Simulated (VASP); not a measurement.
**Band gap of NaH at several levels of theory**

Aim: the gap of NaH on one structure at many levels of theory. The starting structure is a measured crystal structure from the Crystallography Open Database. Cell and atoms stay as given. Meshes and data sets differ where the inputs say so.

Method: Kohn-Sham DFT with plane waves and PAW; LDA, PBE, r2SCAN, TB-mBJ, HSE06, PBE0 and r2SCAN-EpsX, in VASP 6.6.1.

**1. Starting point**

The structure is cubic, space group Fm-3m (No. 225). Conventional cell: a = 4.880 Å, b = 4.880 Å, c = 4.880 Å, α = 90.00°, β = 90.00°, γ = 90.00°. Na has 6 H at 2.44 Å nearest. Nearest to H lie 6 Na at 2.44 Å. Farther neighbours are not listed.

As a file:

```xyz
2
Lattice="0.0000 2.4400 2.4400 2.4400 0.0000 2.4400 2.4400 2.4400 0.0000" Properties=species:S:1:pos:R:3 pbc="T T T"
Na    0.0000    0.0000    0.0000
H     2.4400    2.4400    2.4400
```

**2. Bands with LDA**

LDA, the lowest rung, knows the local density alone.

Contents of INCAR:

```
SYSTEM = NaH
PREC = Accurate
ENCUT = 350
EDIFF = 1E-06
NELM = 100
ISMEAR = 0
SIGMA = 0.03
LREAL = .FALSE.
ALGO = Normal
GGA = CA
NBANDS = 16
LORBIT = 11
LWAVE = .FALSE.
LCHARG = .FALSE.
KPAR = 4
LASPH = .TRUE.
```

Contents of POSCAR:

```
NaH
1.0
    0.0000000000      2.4400000000      2.4400000000
    2.4400000000      0.0000000000      2.4400000000
    2.4400000000      2.4400000000      0.0000000000
Na H
1 1
Direct
    0.0000000000      0.0000000000      0.0000000000
    0.5000000000      0.5000000000      0.5000000000
```

Contents of KPOINTS:

```
Automatic mesh
0
Gamma
8 8 8
0 0 0
```

Contents of KPOINTS_OPT:

```
Line mode
10
Line-mode
Reciprocal
  0.00000000   0.00000000   0.00000000 GAMMA
  0.50000000   0.00000000   0.50000000 X

  0.50000000   0.00000000   0.50000000 X
  0.50000000   0.25000000   0.75000000 W

  0.50000000   0.25000000   0.75000000 W
  0.37500000   0.37500000   0.75000000 K

  0.37500000   0.37500000   0.75000000 K
  0.00000000   0.00000000   0.00000000 GAMMA

  0.00000000   0.00000000   0.00000000 GAMMA
  0.50000000   0.50000000   0.50000000 L

  0.50000000   0.50000000   0.50000000 L
  0.62500000   0.25000000   0.62500000 U

  0.62500000   0.25000000   0.62500000 U
  0.50000000   0.25000000   0.75000000 W

  0.50000000   0.25000000   0.75000000 W
  0.50000000   0.50000000   0.50000000 L

  0.50000000   0.50000000   0.50000000 L
  0.37500000   0.37500000   0.75000000 K

  0.62500000   0.25000000   0.62500000 U
  0.50000000   0.00000000   0.50000000 X
```

The projector-augmented-wave data sets are Na_pv and H (LDA family, release 64).

The run is started by

```
mpirun -np 4 vasp_std
```

What it wrote:

```text
[banner, memory and clock lines left out]
running    4 mpi-ranks, on    1 nodes
 distrk:  each k-point on    1 cores,    4 groups
 distr:  one band on    1 cores,    1 groups

 POSCAR found type information on POSCAR NaH
 POSCAR found :  2 types and       2 ions
 LDA part: xc-table for (Slater(with rela. corr.)+CA(PZ))
 , standard interpolation
 POSCAR, INCAR and KPOINTS ok, starting setup
 FFT: planning ... GRIDC
 FFT: planning ... GRID_SOFT
 FFT: planning ... GRID
 WAVECAR not read
 entering main loop
       N       E                     dE             d eps       ncg     rms          rms(c)
DAV:   1     0.450953133781E+02    0.45095E+02   -0.32081E+03   968   0.386E+02
DAV:   2    -0.414783582181E+01   -0.49243E+02   -0.47894E+02  1088   0.157E+02
DAV:   3    -0.576962196498E+01   -0.16218E+01   -0.16208E+01  1184   0.251E+01
[... 5 lines left out ...]
DAV:   9    -0.537335881542E+01    0.23928E-03   -0.11046E-03  1232   0.247E-01    0.250E-02
DAV:  10    -0.537333939720E+01    0.19418E-04   -0.70745E-05  1056   0.289E-02    0.254E-03
DAV:  11    -0.537333979610E+01   -0.39890E-06   -0.15518E-06  1072   0.487E-03
   1 F= -.53733398E+01 E0= -.53733398E+01  d E =-.359922E-17
 Start KPOINTS_OPT (optional k-point list driver)
k-point batch [1-29\100]
       N       E                     dE             ncg
DAV:   1    -0.278063183681E+04   -0.91976E+04      936
DAV:   2    -0.417711452339E+04   -0.13965E+04     1048
DAV:   3    -0.422084269200E+04   -0.43728E+02     1224
DAV:   4    -0.422104447979E+04   -0.20179E+00     1048
DAV:   5    -0.422104568032E+04   -0.12005E-02     1264
DAV:   6    -0.422104569230E+04   -0.11985E-04     1040
DAV:   7    -0.422104569243E+04   -0.12900E-06     1048
[...]
k-point batch [88-100\100]
       N       E                     dE             ncg
DAV:   1     0.245201036209E+04   -0.49707E+04      416
DAV:   2     0.178111256241E+04   -0.67090E+03      448
DAV:   3     0.175942998396E+04   -0.21683E+02      576
DAV:   4     0.175933733122E+04   -0.92653E-01      440
DAV:   5     0.175933683175E+04   -0.49947E-03      624
DAV:   6     0.175933682722E+04   -0.45217E-05      456
DAV:   7     0.175933682718E+04   -0.44517E-07      528
```

Elapsed: 7.2 s, on 4 MPI ranks of AMD EPYC 7R43, shared host; peak memory 0.38 GiB; 26 s of CPU time.

The logs omit lines about the potential files and the build; timing stands in the text.

From OUTCAR (step 2):

```text
ion  position               nearest neighbor table
   1  0.000  0.000  0.000-
   2  0.500  0.500  0.500-

  LATTYP: Found a face centered cubic cell.
 ALAT       =     4.8800000000

 Subroutine GETGRP returns: Found 48 space group operations
 (whereof 48 operations were pure point group operations)

The static configuration has the point symmetry O_h .

 Found     29 irreducible k-points:

   k-points           NKPTS =     29   k-points in BZ     NKDIM =     29   number of bands    NBANDS=     16

   dimension x,y,z NGX =    24 NGY =   24 NGZ =   24
   dimension x,y,z NGXF=    48 NGYF=   48 NGZF=   48

   ENCUT  =  350.0 eV  25.72 Ry    5.07 a.u.   5.26  5.26  5.26*2*pi/ulx,y,z

   NELECT =       8.0000    total number of electrons

 k-points in reciprocal lattice and weights: Automatic mesh
   0.00000000  0.00000000  0.00000000       0.002
   0.12500000  0.00000000  0.00000000       0.016
   0.25000000  0.00000000  0.00000000       0.016
   0.37500000  0.00000000  0.00000000       0.016
   0.50000000  0.00000000  0.00000000       0.008
   0.12500000  0.12500000  0.00000000       0.012
   0.25000000  0.12500000  0.00000000       0.047
   0.37500000  0.12500000  0.00000000       0.047
   0.50000000  0.12500000  0.00000000       0.047
[...]
-0.37500000  0.50000000  0.12500000       0.023
  -0.25000000  0.50000000  0.25000000       0.012

 average (electrostatic) potential at core
       1 -47.9490       2 -34.1620
[... 13 lines left out ...]
      9      14.5792      0.00000
    ...

 k-point     2 :       0.1250    0.0000    0.0000
  band No.  band energies     occupation
      1     -23.5361      2.00000
      2     -23.5245      2.00000
      3     -23.5245      2.00000
      4      -4.7422      2.00000
      5       7.9348      0.00000
      6      11.1579      0.00000
      7      12.9013      0.00000
      8      12.9013      0.00000
      9      15.5545      0.00000
    ...

 k-point     3 :       0.2500    0.0000    0.0000
  band No.  band energies     occupation
      1     -23.5675      2.00000
      2     -23.5283      2.00000
      3     -23.5283      2.00000
      4      -3.9788      2.00000
      5       5.5740      0.00000
      6       9.7831      0.00000
      7      12.1547      0.00000
      8      12.1547      0.00000
      9      15.4414      0.00000
    ...

  Total       -0.5734593     -0.5734593     -0.5734593     -0.0000000      0.0000000      0.0000000
  in kB      -31.6237722    -31.6237722    -31.6237722     -0.0000000      0.0000000      0.0000000
  external PRESSURE =     -31.6237722 kB  Pullay stress =       0.0000000 kB

  energy-cutoff  :      350.00
  volume of cell :       29.05
      direct lattice vectors                 reciprocal lattice vectors
     0.000000000  2.440000000  2.440000000    -0.204918033  0.204918033  0.204918033
     2.440000000  0.000000000  2.440000000     0.204918033 -0.204918033  0.204918033
     2.440000000  2.440000000  0.000000000     0.204918033  0.204918033 -0.204918033

 POSITION                                       TOTAL-FORCE (eV/Angst)
 -----------------------------------------------------------------------------------
      0.00000      0.00000      0.00000        -0.000000     -0.000000     -0.000000
      2.44000      2.44000      2.44000         0.000000      0.000000      0.000000
 -----------------------------------------------------------------------------------
    total drift:                                0.000000     -0.000000     -0.000000

  FREE ENERGIE OF THE ION-ELECTRON SYSTEM (eV)
  ---------------------------------------------------
  free  energy   TOTEN  =        -5.3733397961 eV

  energy  without entropy=       -5.3733397961  energy(sigma->0) =       -5.37333980

 total charge
# of ion       s       p       d       tot
------------------------------------------
    1        0.063   5.984   0.000   6.047
    2        0.489   0.000   0.000   0.489
--------------------------------------------------
tot          0.551   5.985   0.000   6.536

[... 3 further parts left out ...]
```

At this level the cell is under a tension of 3.2 GPa, so at these settings it is away from equilibrium.

LDA gives a least gap of 3.358 eV, and a least direct gap of 4.257 eV.

**3. Bands with PBE**

PBE, the usual starting point, adds the gradient of the density.

INCAR, as its differences from that of step 2:

```diff
@@ -9,3 +9,3 @@
 ALGO = Normal
-GGA = CA
+GGA = PE
 NBANDS = 16
```

POSCAR is that of step 2.

KPOINTS is that of step 2.

KPOINTS_OPT is that of step 2.

Potentials, in the order of the species: Na_pv and H (PBE family, release 64).

The run is started by

```
mpirun -np 4 vasp_std
```

What it wrote:

```text
[banner, memory and clock lines left out]
running    4 mpi-ranks, on    1 nodes
[...]
LDA part: xc-table for (Slater+PW92), standard interpolation
 POSCAR, INCAR and KPOINTS ok, starting setup
[...]
entering main loop
       N       E                     dE             d eps       ncg     rms          rms(c)
DAV:   1     0.455001369852E+02    0.45500E+02   -0.32263E+03   968   0.395E+02
DAV:   2    -0.381457034742E+01   -0.49315E+02   -0.47937E+02  1104   0.160E+02
DAV:   3    -0.549004171944E+01   -0.16755E+01   -0.16744E+01  1144   0.256E+01
DAV:   4    -0.549766611990E+01   -0.76244E-02   -0.76243E-02  1104   0.176E+00
[...]
DAV:  10    -0.508185021372E+01    0.75222E-05   -0.70344E-05  1104   0.339E-02    0.444E-03
DAV:  11    -0.508185252398E+01   -0.23103E-05   -0.41385E-06  1096   0.552E-03    0.282E-03
DAV:  12    -0.508185249099E+01    0.32983E-07   -0.12217E-07   632   0.186E-03
   1 F= -.50818525E+01 E0= -.50818525E+01  d E =-.976492E-14
 Start KPOINTS_OPT (optional k-point list driver)
k-point batch [1-29\100]
       N       E                     dE             ncg
DAV:   1    -0.272587525308E+04   -0.91428E+04      952
DAV:   2    -0.413576093410E+04   -0.14099E+04     1056
DAV:   3    -0.418169408065E+04   -0.45933E+02     1184
DAV:   4    -0.418191761207E+04   -0.22353E+00     1096
DAV:   5    -0.418191903738E+04   -0.14253E-02     1224
DAV:   6    -0.418191905237E+04   -0.14993E-04     1072
DAV:   7    -0.418191905254E+04   -0.16864E-06      992
[...]
k-point batch [88-100\100]
       N       E                     dE             ncg
DAV:   1     0.247709213701E+04   -0.49456E+04      424
DAV:   2     0.179931291215E+04   -0.67778E+03      448
DAV:   3     0.177619552809E+04   -0.23117E+02      568
DAV:   4     0.177609037896E+04   -0.10515E+00      456
DAV:   5     0.177608978187E+04   -0.59709E-03      600
DAV:   6     0.177608977632E+04   -0.55516E-05      464
DAV:   7     0.177608977626E+04   -0.55101E-07      488
```

Run time: 7.8 s. Hardware: 4 MPI ranks; peak memory 0.42 GiB.

From OUTCAR (step 3):

```text
  Total       -0.2172562     -0.2172562     -0.2172562      0.0000000      0.0000000      0.0000000
  in kB      -11.9807296    -11.9807296    -11.9807296      0.0000000      0.0000000      0.0000000
  external PRESSURE =     -11.9807296 kB  Pullay stress =       0.0000000 kB

  FREE ENERGIE OF THE ION-ELECTRON SYSTEM (eV)
  ---------------------------------------------------
  free  energy   TOTEN  =        -5.0818524910 eV

  energy  without entropy=       -5.0818524910  energy(sigma->0) =       -5.08185249

[... 3 parts as in an earlier step ...]

[... 1 further part left out ...]
[key lines of the parts left out:]
E-fermi :  -1.0548
```

PBE gives a least gap of 3.706 eV, and a least direct gap of 4.548 eV. The least gap is +0.348 eV from that of LDA.

**4. Bands with r2SCAN**

r2SCAN adds the kinetic-energy density, costs more than a GGA and is run with LASPH.

INCAR, as its differences from that of step 3:

```diff
@@ -9,3 +9,4 @@
 ALGO = Normal
-GGA = PE
+METAGGA = R2SCAN
+LASPH = .TRUE.
 NBANDS = 16
@@ -15,2 +16 @@
 KPAR = 4
-LASPH = .TRUE.
```

POSCAR is that of step 3.

KPOINTS is that of step 3.

KPOINTS_OPT is that of step 3.

The run is started by

```
mpirun -np 4 vasp_std
```

What it wrote:

```text
[banner, memory and clock lines left out]
running    4 mpi-ranks, on    1 nodes
[...]
|                                                                             |
|               ----> ADVICE to this user running VASP <----                  |
|                                                                             |
|     You enforced a specific xc type in the INCAR file but a different       |
|     [... a line on the potential file left out ...]
|     I HOPE YOU KNOW WHAT YOU ARE DOING!                                     |
|                                                                             |

 LDA part: xc-table for (None), standard interpolation
 POSCAR, INCAR and KPOINTS ok, starting setup
[...]
entering main loop
       N       E                     dE             d eps       ncg     rms          rms(c)
DAV:   1     0.449315836694E+02    0.44932E+02   -0.33151E+03   968   0.408E+02
DAV:   2    -0.662012325900E+01   -0.51552E+02   -0.50084E+02  1048   0.166E+02
[...]
DAV:  12    -0.758980820557E+01   -0.13310E-04   -0.13727E-07   888   0.218E-03    0.868E-04
DAV:  13    -0.758980963114E+01   -0.14256E-05   -0.71124E-08   632   0.279E-03    0.341E-04
DAV:  14    -0.758980954256E+01    0.88578E-07   -0.37918E-09   600   0.324E-04
   1 F= -.75898095E+01 E0= -.75898095E+01  d E =-.239299E-30
 Start KPOINTS_OPT (optional k-point list driver)
k-point batch [1-29\100]
       N       E                     dE             ncg
DAV:   1    -0.287606612673E+04   -0.92930E+04      960
DAV:   2    -0.434824017844E+04   -0.14722E+04     1040
DAV:   3    -0.439741293967E+04   -0.49173E+02     1232
DAV:   4    -0.439767425021E+04   -0.26131E+00     1080
DAV:   5    -0.439767611817E+04   -0.18680E-02     1264
DAV:   6    -0.439767614104E+04   -0.22868E-04     1104
DAV:   7    -0.439767614134E+04   -0.29605E-06     1088
[...]
k-point batch [88-100\100]
       N       E                     dE             ncg
DAV:   1     0.241365969321E+04   -0.50090E+04      424
DAV:   2     0.170360449820E+04   -0.71006E+03      456
DAV:   3     0.167917249792E+04   -0.24432E+02      584
DAV:   4     0.167905401348E+04   -0.11848E+00      448
DAV:   5     0.167905321689E+04   -0.79659E-03      616
DAV:   6     0.167905320766E+04   -0.92311E-05      464
DAV:   7     0.167905320754E+04   -0.11436E-06      520
```

Wall time 33 s (4 MPI ranks); peak memory 0.44 GiB; 2.2 min of CPU time.

From OUTCAR (step 4):

```text
  Total       -0.3545558     -0.3545558     -0.3545558      0.0000000     -0.0000000     -0.0000000
  in kB      -19.5522034    -19.5522034    -19.5522034      0.0000000     -0.0000000     -0.0000000
  external PRESSURE =     -19.5522034 kB  Pullay stress =       0.0000000 kB

  FREE ENERGIE OF THE ION-ELECTRON SYSTEM (eV)
  ---------------------------------------------------
  free  energy   TOTEN  =        -7.5898095426 eV

  energy  without entropy=       -7.5898095426  energy(sigma->0) =       -7.58980954

[... 3 parts as in an earlier step ...]

[... 1 further part left out ...]
[key lines of the parts left out:]
E-fermi :  -1.2989
```

r2SCAN gives a least gap of 4.313 eV, and a least direct gap of 5.134 eV. The least gap is +0.955 eV from that of LDA.

**5. Bands with TB-mBJ**

TB-mBJ is a local potential fitted to gaps: it costs far less than a hybrid but gives no energy. Its energies, forces and stress mean nothing.

INCAR, as its differences from that of step 4:

```diff
@@ -4,3 +4,3 @@
 EDIFF = 1E-06
-NELM = 100
+NELM = 150
 ISMEAR = 0
@@ -9,3 +9,3 @@
 ALGO = Normal
-METAGGA = R2SCAN
+METAGGA = MBJ
 LASPH = .TRUE.
```

POSCAR is that of step 4.

KPOINTS is that of step 4.

KPOINTS_OPT is that of step 4.

The run is started by

```
mpirun -np 4 vasp_std
```

What it wrote:

```text
[banner, memory and clock lines left out]
running    4 mpi-ranks, on    1 nodes
[...]
[... a notice as in an earlier step ...]

 LDA part: xc-table for (None), standard interpolation
 POSCAR, INCAR and KPOINTS ok, starting setup
[...]
entering main loop
       N       E                     dE             d eps       ncg     rms          rms(c)
DAV:   1     0.669376156392E+02    0.66938E+02   -0.31092E+03   968   0.388E+02
DAV:   2     0.179067156144E+02   -0.49031E+02   -0.47554E+02  1080   0.159E+02
DAV:   3     0.163934008872E+02   -0.15133E+01   -0.15122E+01  1208   0.238E+01
DAV:   4     0.163866702580E+02   -0.67306E-02   -0.67305E-02  1032   0.163E+00
[...]
DAV:   8     0.181626138446E+02    0.21083E+01   -0.14516E+00  1048   0.325E+00    0.390E+00
DAV:   9     0.215765780010E+02    0.34140E+01   -0.48023E+01   936   0.322E+01    0.291E+00
DAV:  10     0.205893811524E+02   -0.98720E+00   -0.86030E+01   928   0.716E+01    0.363E+00
[... 130 further cycles ...]
[...]
|     density mixing parameters otherwise.                                    |
|                                                                             |

   1 F= 0.19205666E+02 E0= 0.19205666E+02  d E =-.169870E-21
 Start KPOINTS_OPT (optional k-point list driver)
k-point batch [1-29\100]
       N       E                     dE             ncg
DAV:   1    -0.232760993584E+04   -0.87446E+04      976
DAV:   2    -0.380269663068E+04   -0.14751E+04     1024
DAV:   3    -0.385584165037E+04   -0.53145E+02     1200
DAV:   4    -0.385621331700E+04   -0.37167E+00     1096
DAV:   5    -0.385621703009E+04   -0.37131E-02     1248
DAV:   6    -0.385621709325E+04   -0.63157E-04     1104
DAV:   7    -0.385621709446E+04   -0.12151E-05     1016
DAV:   8    -0.385621709459E+04   -0.12292E-06      920
[...]
k-point batch [88-100\100]
       N       E                     dE             ncg
DAV:   1     0.263586087673E+04   -0.47868E+04      424
DAV:   2     0.193811536725E+04   -0.69775E+03      472
DAV:   3     0.191468922350E+04   -0.23426E+02      544
DAV:   4     0.191454645770E+04   -0.14277E+00      520
DAV:   5     0.191454521652E+04   -0.12412E-02      552
DAV:   6     0.191454519860E+04   -0.17915E-04      496
DAV:   7     0.191454519834E+04   -0.26552E-06      448
```

The job ended after 68 s (4 MPI ranks; peak memory 0.44 GiB).

Parts of OUTCAR (step 5):

```text
  Total      -38.4202877    -38.4202877    -38.4202877      0.0000000      0.0000000      0.0000000
  in kB    -2118.7109954  -2118.7109954  -2118.7109954      0.0000000      0.0000000      0.0000000
  external PRESSURE =   -2118.7109954 kB  Pullay stress =       0.0000000 kB

 POSITION                                       TOTAL-FORCE (eV/Angst)
 -----------------------------------------------------------------------------------
      0.00000      0.00000      0.00000         0.000000      0.000000      0.000000
      2.44000      2.44000      2.44000         0.000000     -0.000000      0.000000
 -----------------------------------------------------------------------------------
    total drift:                               -0.000000      0.000000      0.000000

  FREE ENERGIE OF THE ION-ELECTRON SYSTEM (eV)
  ---------------------------------------------------
  free  energy   TOTEN  =        19.2056658055 eV

  energy  without entropy=       19.2056658055  energy(sigma->0) =       19.20566581

[... 2 parts as in an earlier step ...]

[... 1 further part left out ...]
[key lines of the parts left out:]
E-fermi :   0.4293
```

The log as kept lacks single lines of electronic cycles.

The electronic loop didn't reach EDIFF within its 150 cycles (NELM).

**Going back to the run that failed**

The band run in step 5 didn't reach self-consistency in the 150 steps that NELM allowed. Late in its longest cycle it stood at:

```text
DAV: 148     0.197326821770E+02   -0.21769E+00   -0.79269E-03  1048   0.393E-01    0.127E+00
DAV: 149     0.195275362705E+02   -0.20515E+00   -0.10701E-02  1024   0.435E-01    0.121E+00
DAV: 150     0.192056658055E+02   -0.32187E+00   -0.15336E-02  1040   0.404E-01
```

VASP says so:

```text
 -----------------------------------------------------------------------------
|                                                                             |
|           W    W    AA    RRRRR   N    N  II  N    N   GGGG   !!!           |
|           W    W   A  A   R    R  NN   N  II  NN   N  G    G  !!!           |
|           W    W  A    A  R    R  N N  N  II  N N  N  G       !!!           |
|           W WW W  AAAAAA  RRRRR   N  N N  II  N  N N  G  GGG   !            |
|           WW  WW  A    A  R   R   N   NN  II  N   NN  G    G                |
|           W    W  A    A  R    R  N    N  II  N    N   GGGG   !!!           |
|                                                                             |
|     The electronic self-consistency was not achieved in the given           |
|     number of steps (NELM). The forces and other quantities evaluated       |
|     might not be reliable so examine the results carefully. If you find     |
|     spurious results, we suggest increasing NELM, if you were close to      |
|     convergence or switching to a different ALGO or adjusting the           |
|     density mixing parameters otherwise.                                    |
|                                                                             |
 -----------------------------------------------------------------------------
```

The first run and the new tries:

| run | outcome | wall time |
| --- | --- | --- |
| first run | not converged after 150 cycles | 68 s |
| the same settings | not converged after 150 cycles | 41 s |
| more electronic steps | not converged after 400 cycles | 89 s |
| gentler mixing of the density and more electronic steps | not converged after 400 cycles | 83 s |
| simple Kerker mixing in small steps and more electronic steps | converged after 301 cycles | 65 s |

The first run was on 4 MPI ranks of AMD EPYC 7R43 (Zen 3), shared host. The new runs used another build of VASP 6.6.1, on 4 MPI ranks of AMD EPYC (Zen 4) in a virtual machine, shared host. The input that worked differs from the first in these lines:

```diff
-NELM = 150
+NELM = 600
+IMIX = 1
+AMIX = 0.1
```

Started by `mpirun -np 4 vasp_std`, it ends with:

```text
DAV: 299     0.170564989865E+02    0.10437E-05   -0.60650E-13   464   0.274E-06    0.112E-05
DAV: 300     0.170564999904E+02    0.10039E-05   -0.14030E-13   464   0.263E-06    0.107E-05
DAV: 301     0.170565009561E+02    0.96566E-06    0.71014E-13   464   0.253E-06
   1 F= 0.17056501E+02 E0= 0.17056501E+02  d E =-.133751E-23
```

Among its results: gap 6.560 eV.

(Part 1 of 2 ends here.)

[Lines on the potential files, build, host, timing and source positions are cut from VASP's logs without a mark.]

[Logs are printed without paths, hosts, clocks, repeated set-up lines and the standing remarks that a program may print on its own settings, such as how far it seeks lower states.]

[Hosts, paths, dates, database ids (printed as entryN), source tags and the programs' standing remarks are cut or masked in the printed files.]
